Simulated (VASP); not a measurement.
Wanted: the native input for a VASP 6.6.1 run.

```yaml
Task: G0W0 quasiparticle levels
Functional: PBE
Potentials_or_basis: VASP PAW PBE potentials, release 64 (Sr_sv_GW, Te_GW)
Cutoff: 500 eV
k_mesh: 4 × 4 × 4
Occupations: gaussian, width 0.01 eV
Spin: no spin polarisation
Dipole_correction: no
GW_scheme: G0W0
GW_iterations: 1
Cutoff_of_the_response_function: 140
Frequency_points: 48
Empty_bands: 255
Further_INCAR_settings: ALGO = EVGW0; EDIFF = 1e-08; NBANDS = 263
```

Crystal: SrTe.

```xyz
2
Lattice="4.0790 0.0000 0.0000 0.0000 4.0790 0.0000 0.0000 0.0000 4.0790" Properties=species:S:1:pos:R:3 pbc="T T T"
Sr    0.0000    0.0000    0.0000
Te    2.0395    2.0395    2.0395
```

One way to write it, as run:

POSCAR

```
SrTe
1.0
    4.0789689554      0.0000000000      0.0000000000
    0.0000000000      4.0789689554      0.0000000000
    0.0000000000      0.0000000000      4.0789689554
Sr Te
1 1
Direct
    0.0000000000      0.0000000000      0.0000000000
    0.5000000000      0.5000000000      0.5000000000
```

INCAR.step1

```
ALGO = Normal
EDIFF = 1E-8
ENCUT = 500
GGA = PE
ISMEAR = 0
LASPH = T
LCHARG = F
LREAL = F
LWAVE = T
NELM = 80
PREC = Accurate
SIGMA = 0.01
```

INCAR.step2

```
ALGO = Exact
EDIFF = 1E-8
ENCUT = 500
GGA = PE
ISMEAR = 0
ISTART = 1
LASPH = T
LCHARG = F
LOPTICS = T
LREAL = F
LWAVE = T
NBANDS = 263
NELM = 1
PREC = Accurate
SIGMA = 0.01
```

INCAR.step3

```
ALGO = EVGW0
EDIFF = 1E-8
ENCUT = 500
ENCUTGW = 140.0
GGA = PE
ISMEAR = 0
ISTART = 1
LASPH = T
LCHARG = F
LREAL = F
LWAVE = F
NBANDS = 263
NBANDSGW = 16
NELMGW = 1
NOMEGA = 48
PREC = Accurate
PRECFOCK = Fast
SIGMA = 0.01
```

KPOINTS

```
k-points
0
Gamma
  4 4 4
```

Potentials or basis: VASP PAW PBE potentials, release 64 (Sr_sv_GW, Te_GW).

Run with:

```console
$ cat potpaw_PBE.64/Sr_sv_GW/POTCAR potpaw_PBE.64/Te_GW/POTCAR > POTCAR
$ cp INCAR.step1 INCAR
$ mpirun -np 1 vasp_std > vasp.out
$ cp INCAR.step2 INCAR
$ mpirun -np 1 vasp_std > vasp.out
$ cp INCAR.step3 INCAR
$ mpirun -np 1 vasp_std > vasp.out
```

Results of the run:

```
Band gap on the k mesh, mean-field level : 0.44 eV, direct
Quasiparticle gap                        : 1.36 eV
Least direct quasiparticle gap           : 1.36 eV
```

Caveat: screening cutoff and mesh are small and nothing is extrapolated, so the quasiparticle values aren't converged; spin-orbit coupling is left out, which moves the levels of the heavy elements.

Run time: 23 min on 1 thread of AMD EPYC 7R13 (shared host), peak memory 0.92 GiB.

Checking the settings:

There is a warning in the output of the VASP run above:

```
Automatic setting of frequency mesh for GW failed. Frequency mesh
properly not suitable for determining QP energies. Consider
increasing number of kpoints.
```

The frequency grid, with NOMEGA = 48 and OMEGAMAX left to VASP, is too coarse for a Kohn–Sham gap of 0.44 eV. The warning speaks of k-points, but it appears when OMEGAMAX/NOMEGA is more than about half the Kohn–Sham gap, and a denser frequency grid ends it on the same k mesh.

So the calculation was run again with these lines in the INCAR, and nothing else changed:

```
NOMEGA = 160
OMEGAMAX = 30
```

The warning no longer appears. A third run, with NOMEGA = 256, tests whether that is enough.

|  | first run | second run | third run |
| --- | --- | --- | --- |
| quasiparticle gap (eV) | 1.36 | 1.28 | 1.27 |

The coarse grid made the gap 0.08 eV wider than the second run's. Refining further moves it by only 0.01 eV, so about 1.27 eV is the value to keep from these settings. The k mesh, the bands and the response cutoff are unchanged, so this says nothing about their convergence.

All runs used VASP 6.6.1, the later ones in a build with local bug fixes that don't change this comparison. The second took 14 min on one core of an Intel Xeon Platinum 8375C, on a shared host.
